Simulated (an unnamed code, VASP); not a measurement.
# ZnS2: VASP beside the unnamed code, part 2 of 2

Wanted: the spread between two codes on one cell, functional and k mesh. The cell is taken from a series of runs on this material, whose earlier steps may have relaxed, scaled, displaced or heated it; both programs get it as it stands.

VASP 6.6.1 and the unnamed code.

So far: Starting point; VASP: G0W0 gap, HSE06.

## Step 3: unnamed code: G0W0 gap, HSE06

Level of this step: the unnamed code beside VASP: G0W0 on Kohn-Sham DFT, plane waves, HSE06 (unnamed code).

The unnamed code runs on its default PAW (the set named soft_2) files.

The same cell, functional and mesh now go to the unnamed code, which takes its cutoff from its data sets.

Input file input.yaml:

```yaml
crystal:
  lattice:
    - [5.94543046, 0.0, 0.0]
    - [0.0, 5.94543046, 0.0]
    - [0.0, 0.0, 5.94543046]
  atoms:
    - { symbol: Zn, position: [0.5, 0.5, 0.0] }
    - { symbol: Zn, position: [0.5, 0.0, 0.5] }
    - { symbol: Zn, position: [0.0, 0.5, 0.5] }
    - { symbol: Zn, position: [0.0, 0.0, 0.0] }
    - { symbol: S, position: [0.10024639, 0.89975361, 0.39975361] }
    - { symbol: S, position: [0.89975361, 0.39975361, 0.10024639] }
    - { symbol: S, position: [0.39975361, 0.10024639, 0.89975361] }
    - { symbol: S, position: [0.60024639, 0.60024639, 0.60024639] }
    - { symbol: S, position: [0.89975361, 0.10024639, 0.60024639] }
    - { symbol: S, position: [0.10024639, 0.60024639, 0.89975361] }
    - { symbol: S, position: [0.60024639, 0.89975361, 0.10024639] }
    - { symbol: S, position: [0.39975361, 0.39975361, 0.39975361] }
kpoints:
  mp_grid: { grid: [2, 2, 2] }
hamiltonian:
  xc: hse06
scf:
  occupations: { method: fixed }
gw:
  n_empty_bands: 448
  ecut_chi: 96
  qp_bands: [v4, c4]
  qp_kpoints: band_edges
  screening: { model: contour_deformation }
```

On the command line:

```console
$ dft run input.yaml --threads 24 --pin off --max-ram 82944MiB --backend cuda --events-out ev --progress --plain --runs-dir out --devices 1 --max-vram 78GiB
```

Numbers of over 12 decimals in the logs are rounded to 6 here.

The log of the run:

```text
GPUs: using 1 of 1 available (devices: 1).
Engine: dft, aarch64-unknown-linux-gnu
Pseudopotentials: kind: paw
Pseudopotential: Zn, paw, valence charge 12, recommended cutoff 420 eV (normal), Zn.paw
Pseudopotential: S, paw, valence charge 6, recommended cutoff 420 eV (normal), S.paw
Functional definition: HSE06
  parameter a = 0.25
  parameter omega = 0.11/bohr
  exchange = pbe_x - a*pbe_x_sr(omega) + a*exact_x_sr(omega)
  correlation = pbe_c
davidson cushion auto → on  (no smearing: the cushion is to keep the highest requested band from converging to the state above it; pin scf.eigensolver.cushion to override)
[...]
Crystal: 12 atoms, lattice volume = 210.160 Å³
Basis set: ecut = 420 eV, 4067 PW (Γ)
Bands: 60, of which v1, the nominal top of the filled ones, is band 48 counted from 1 (47 counted from 0)
Symmetry: 24 space group operations
Space group: Pa-3 (ITA 205), of the structure as read, at distance tolerance 5.9e-5 Å
k-points: 4 of 8
Non-local potential: Zn, projectors of the file, l = 0: 2, l = 1: 2, l = 2: 3, l = 3: 1
Non-local potential: S, projectors of the file, l = 0: 2, l = 1: 2, l = 2: 2
PAW form: soft (Blöchl's): semilocal exchange-correlation on the pseudo side does not see the compensation charge
PAW frozen core: Zn, regenerated for the run's functional, and the local potential with it (the file was generated under x = pbe(κ = 0.804, μ = 0.219515), c = pbe(β = 0.066725))
PAW frozen core: S, regenerated for the run's functional, and the local potential with it (the file was generated under x = pbe(κ = 0.804, μ = 0.219515), c = pbe(β = 0.066725))
PAW one-centre angular grid: Zn, 590 points (default); XC on 64 Gauss nodes
PAW one-centre angular grid: S, 110 points (default); XC on 64 Gauss nodes
Initial density: superposition of atomic densities (neutral atoms: chi_scale 0, normalization atom), corrected by the library's trained network
Initial wavefunctions: pseudopotential atomic-orbital guess
[...]
Functional: x = pbe(κ = 0.804, μ = 0.219515), c = pbe(β = 0.066725), warm-up for x = pbe(κ = 0.804, μ = 0.219515) + 0.25 (exact − pbe) at short range (hse, ω = 0.207870 Å⁻¹), c = pbe(β = 0.066725); HSE06 as pw.x's `hse` composes it (authors' and Libxc's form: `xc: wpbeh`)
SCF iter   1: F=—  HF=-20496.937046 eV  |F-HF|=—  |Δ(HF+E_count)|=         —  Δρ=2.36e-3  dr2=7.47e-3  ethr=1.77e-3  ⟨swp⟩=10.0  Hψ=1228  notcnv=0
preconditioner: auto → none  [insulator: Δε(μ)=1.750 eV  Ē_g=10.265 eV  n_scr=56 (ndim 8)  ℏωp=25.1 eV  f_vac=0.000]
SCF iter   2: F=—  HF=-20496.939870 eV  |F-HF|=—  |Δ(HF+E_count)|=   2.82e-3  Δρ=1.24e-3  dr2=2.15e-3  ethr=7.79e-6  ⟨swp⟩=5.8  Hψ=951  notcnv=0  defer=1
[...]
SCF iter   4: F=-20496.939792 eV  HF=-20496.939743 eV  |F-HF|=4.87e-5  |Δ(HF+E_count)|=   3.80e-4  Δρ=1.40e-4  dr2=1.98e-5  ethr=2.50e-8  ⟨swp⟩=3.5  Hψ=1216  notcnv=0
eigensolver tolerance schedule: the retry pair's looser diagonalisation over-reported the residual by 0.21 of it (diagonalisation noise at 0.23 of the residual, at the tolerance the schedule requests for it); recorded, not acted on — ethr = c·dr2/N_el stays at c = 1.0e-1
SCF 1 stopped early in 4 iterations: F = -20496.939792 eV  dr2 = 1.98e-5
  greatest PAW one-centre occupation: 0.988 electrons in one spin orbital (limit 2), on the Zn atom at site 0 (counted from 0), in its partial waves of l = 2
[...]
Exchange kernel: α = 0.2500, screened, ω = 0.2079 Å⁻¹, Wigner–Seitz truncation, v(0) = 976.3454 eV·Å³, q-mesh 2×2×2, nearest image of the exchange supercell L = 11.89 Å, pair-density grid 30×30×30, without the augmentation charges, whose exchange is taken in its separable form by FFT convolution over the k-point mesh (sized by the pseudopotential files, 40×40×40 at the most), smooth part of the exact exchange by density-matrix convolution in up to 1.47 GiB of GPU memory as planned if the GPU has room (build and FFT work areas not counted)
Frozen-core exchange: fock
SCF iter   1: F=—  HF=-20501.803594 eV  |F-HF|=—  |Δ(HF+E_count)|=         —  Δρ=1.88e-2  dr2=3.72e-1  ethr=2.07e-7  ⟨swp⟩=9.0  Hψ=1742  notcnv=0
[...]
hybrid outer 1: dexx = +6.581e-2 eV, tail = 1.75e-4 eV
[...]
SCF 3 converged in 4 iterations: F = -20501.731130 eV  dr2 = 1.44e-8
[...]
hybrid outer 2: dexx = +4.468e-6 eV, tail = 9.69e-8 eV, Δε = 2.77e-3 eV (about 7.85e-5 eV left of the loop's levels)
[...]
k-point 2: bands = [... 44 lower, 5.8070, 5.8070, 5.8070, 5.8070, 10.4677, 10.4677, 10.4677, 10.4677, ... 2 higher]
  k-point 3: bands = [... 44 lower, 5.1057, 5.1057, 5.1057, 5.1057, 10.6777, 10.6777, 10.6777, 10.6777, ... 2 higher]
  guard bands above this table: 6 of the run's 60 bands. The solve was not asked for them (output.publish_guard_bands: true or output.eigenvalues: true publishes all)
--- G₀W₀: contour deformation, 6 samples at zero and on the imaginary axis and 1 off it, 8 q-points, 448 empty bands' worth ---
  eigenvalues of the whole cell's RPA ε∞ on this k-mesh (on a slab, of 1 + 4πα/V) = 6.2405, 6.2405, 6.2405; static W/v taken at q = 0 is 0.160243
  gw.qp_kpoints: band_edges: 4 of 4 stored k-points solved, in 1 pass; an edge of the gap read off the rows below is read off those points alone
    ik  band        ε_KS         Σx   Σc(E_QP)       V_xc       Z   E_QP_lin       E_QP  E_QP is
     0    45      6.7733   -20.5753     2.2775   -18.1704  0.7893     6.6457     6.6459  root
     0    46      6.7733   -20.5753     2.2775   -18.1704  0.7893     6.6457     6.6459  root
     0    47      7.5148   -21.1546     2.2164   -18.8473  0.7909     7.4239     7.4240  root
     0    48      7.5148   -21.1546     2.2164   -18.8473  0.7909     7.4239     7.4240  root
     0    49     10.4153    -8.2681    -4.1478   -12.7241  0.7950    10.7245    10.7235  root
     0    50     11.1808   -10.0663    -4.3877   -14.7466  0.8045    11.4742    11.4734  root
     0    51     11.6729    -9.8947    -4.5103   -14.7687  0.7782    12.0384    12.0365  root
     0    52     11.6729    -9.8947    -4.5103   -14.7687  0.7782    12.0384    12.0365  root
     1    45      5.6395   -20.0138     2.4461   -17.4687  0.7826     5.5404     5.5405  root
     1    46      5.6395   -20.0138     2.4461   -17.4687  0.7826     5.5404     5.5405  root
     1    47      7.3105   -20.6363     2.1713   -18.3729  0.7905     7.2183     7.2184  root
     1    48      7.3105   -20.6363     2.1713   -18.3729  0.7905     7.2183     7.2184  root
     1    49     10.6089    -9.5317    -4.1402   -13.9675  0.7979    10.9055    10.9046  root
     1    50     10.6089    -9.5317    -4.1402   -13.9675  0.7979    10.9055    10.9046  root
     1    51     10.6440    -9.1904    -4.1074   -13.5877  0.7977    10.9348    10.9339  root
     1    52     10.6440    -9.1904    -4.1074   -13.5877  0.7977    10.9348    10.9339  root
     2    45      5.8070   -19.9465     2.3914   -17.4496  0.7837     5.7013     5.7014  root
     2    46      5.8070   -19.9465     2.3914   -17.4496  0.7837     5.7013     5.7014  root
     2    47      5.8070   -19.9465     2.3914   -17.4496  0.7837     5.7013     5.7014  root
     2    48      5.8070   -19.9465     2.3914   -17.4496  0.7837     5.7013     5.7014  root
     2    49     10.4677    -9.1721    -4.0823   -13.5384  0.8017    10.7525    10.7517  root
     2    50     10.4677    -9.1721    -4.0823   -13.5384  0.8017    10.7525    10.7517  root
     2    51     10.4677    -9.1721    -4.0823   -13.5384  0.8017    10.7525    10.7517  root
     2    52     10.4677    -9.1721    -4.0823   -13.5384  0.8017    10.7525    10.7517  root
     3    45      5.1057   -17.6230     2.3686   -15.1220  0.7785     4.9731     4.9734  root
     3    46      5.1057   -17.6230     2.3686   -15.1220  0.7785     4.9731     4.9734  root
     3    47      5.1057   -17.6230     2.3686   -15.1220  0.7785     4.9731     4.9734  root
     3    48      5.1057   -17.6230     2.3686   -15.1220  0.7785     4.9731     4.9734  root
     3    49     10.6777    -8.9290    -4.0717   -13.2858  0.8046    10.9636    10.9628  root
     3    50     10.6777    -8.9290    -4.0717   -13.2858  0.8046    10.9636    10.9628  root
     3    51     10.6777    -8.9290    -4.0717   -13.2858  0.8046    10.9636    10.9628  root
     3    52     10.6777    -8.9290    -4.0717   -13.2858  0.8046    10.9636    10.9628  root
```

Wall time 12 s (1 × NVIDIA GB200 (shared by up to 2 runs) with 24 threads of Arm Neoverse V2, shared host); peak memory 1.7 GiB.

## Step 4: Comparison

Known differences besides the potentials themselves: exact exchange at q = 0 is treated differently, which shows on coarse meshes; VASP keeps PBE cores, the unnamed code makes them for the functional; fixed occupations in the unnamed code, narrow Gaussian smearing in VASP; the data sets hold 96 valence electrons in the unnamed code (on its default PAW (the set named soft_2) files) and 128 in VASP; the cutoff is 420 eV in the unnamed code and 430 eV in VASP; the unnamed code integrates over frequency by contour deformation, VASP on a grid of NOMEGA points; the unnamed code's G0W0 levels solve the quasiparticle equation, VASP's are linearised. Total energies have different zeros and are not compared.

The two programs side by side:

| quantity | unnamed code | VASP | difference |
| --- | --- | --- | --- |
| G0W0 gap on the mesh (eV) | 3.30 | 3.56 | -0.27 |
| Kohn-Sham gap under it (eV) | 2.90 | 2.93 | -0.03 |

VASP's log warns that its frequency grid doesn't suit quasiparticle energies on this mesh.

## Step 5: Outcome

```yaml
difference_in_g0w0_gap_on_the_mesh_g0w0_gap_hse06: -0.27 eV
```

In words: The difference in G0W0 gap on the mesh is -0.27 eV (G0W0 gap, HSE06). The data sets hold unlike numbers of valence electrons (96 in the unnamed code and 128 in VASP), so part of the differences comes from the potentials. Part of the difference in the G0W0 gap can come from VASP's linearised levels. Such differences can come from data sets, numerical settings and the points named under the comparisons, not from the functional's error against experiment.

## Rerun on a finer frequency grid

The main run discussed here is from an earlier part, so its input isn't shown above.

Before these numbers are used, one warning in the log of VASP's G0W0 run needs an answer:

```text
 -----------------------------------------------------------------------------
|                                                                             |
|           W    W    AA    RRRRR   N    N  II  N    N   GGGG   !!!           |
|           W    W   A  A   R    R  NN   N  II  NN   N  G    G  !!!           |
|           W    W  A    A  R    R  N N  N  II  N N  N  G       !!!           |
|           W WW W  AAAAAA  RRRRR   N  N N  II  N  N N  G  GGG   !            |
|           WW  WW  A    A  R   R   N   NN  II  N   NN  G    G                |
|           W    W  A    A  R    R  N    N  II  N    N   GGGG   !!!           |
|                                                                             |
|     Automatic setting of frequency mesh for GW failed. Frequency mesh       |
|     properly not suitable for determining QP energies. Consider             |
|     increasing number of kpoints.                                           |
|                                                                             |
 -----------------------------------------------------------------------------
```

NOMEGA = 64 has to cover frequencies up to 242 eV, and near 10 eV its points are 1.32 eV apart. Its first step, 1.40 eV, is too large beside a starting gap of 2.93 eV. The warning suggests more k points, but the grid itself can be refined on the same mesh. A coarse grid also brings a wide broadening, because the default CSHIFT goes as OMEGAMAX/NOMEGA, and that shifts the quasiparticle levels.

The rerun takes more frequencies, sets the end of the grid's dense part (OMEGAMAX), and fixes CSHIFT so that grid and broadening can be tested one at a time. After a fresh ground state and empty bands, the GW step runs with these changes:

```diff
-NOMEGA = 64
+NOMEGA = 384
+MAXMEM = 1400
+OMEGAMAX = 30
+CSHIFT = 0.2
```

MAXMEM only caps each rank's memory. Started by `mpirun -np 32 vasp_std`, it gives these band edges in OUTCAR:

```text
 k-point   1 :       0.0000    0.0000    0.0000
  band No.  KS-energies  QP-energies   sigma(KS)   V_xc(KS)     V^pw_x(r,r')   Z            occupation Imag(sigma)
    ...
     64       5.1214       5.0706     -16.0004     -15.9363     -18.2323       0.7904       2.0000       0.0270
     65       8.0505       8.3517     -10.6803     -11.0610      -6.6148       0.7911       0.0000      -0.0400
```

One finer run alone wouldn't show convergence, so it is part of a series:

| run | NOMEGA | OMEGAMAX (eV) | CSHIFT (eV) | spacing near 10 eV (eV) | grid warning | gap (eV) |
| --- | --- | --- | --- | --- | --- | --- |
| first run | 64 | default | default | 1.32 | yes | 3.565 |
| the same again | 64 | default | default | 1.32 | yes | 3.565 |
| test | 192 | 30 | 0.4 | 0.30 | no | 3.291 |
| test | 192 | 30 | 0.2 | 0.30 | no | 3.282 |
| rerun | 384 | 30 | 0.2 | 0.15 | no | 3.281 |

Doubling the grid from 192 to 384 points moves the gap by 1 meV, and the warning is gone. Halving the broadening from 0.4 to 0.2 eV moves it by 9 meV. So the frequency integration is now good to about 0.02 eV. The first run was on 1 × NVIDIA H100 80GB HBM3 (shared with other runs) with 1 MPI rank × 4 threads of AMD EPYC 7R13 (Zen 3), shared host. The new runs used another build of VASP 6.6.1, on 32 MPI ranks of AMD EPYC (Zen 4) in a virtual machine, shared host.

The quasiparticle gap on this mesh is 3.28 eV, not 3.56 eV: the first grid put it 0.28 eV (9 %) too high. The GW correction to the starting gap is +0.35 eV in place of +0.64 eV. Any other number that rests on VASP's first quasiparticle levels is still that of the coarse grid. Convergence in the bands, the response cutoff and the k mesh is a separate matter, which this test doesn't settle.

Beside the unnamed code, whose run is unchanged:

| quantity (eV) | unnamed code | VASP, first | VASP, rerun | difference, first | difference, rerun |
| --- | --- | --- | --- | --- | --- |
| G0W0 gap | 3.30 | 3.56 | 3.28 | -0.27 | +0.02 |

The two programs' G0W0 gaps were 0.27 eV apart, and now are 0.02 eV apart. Most of the first difference came from VASP's frequency grid.

[Lines on the potential files, build, host, timing and source positions are cut from VASP's logs without a mark.]

[Logs are printed without paths, hosts, clocks, repeated set-up lines and the standing remarks that a program may print on its own settings, such as how far it seeks lower states.]

[Hosts, paths, dates, database ids (printed as entryN), source tags and the programs' standing remarks are cut or masked in the printed files.]
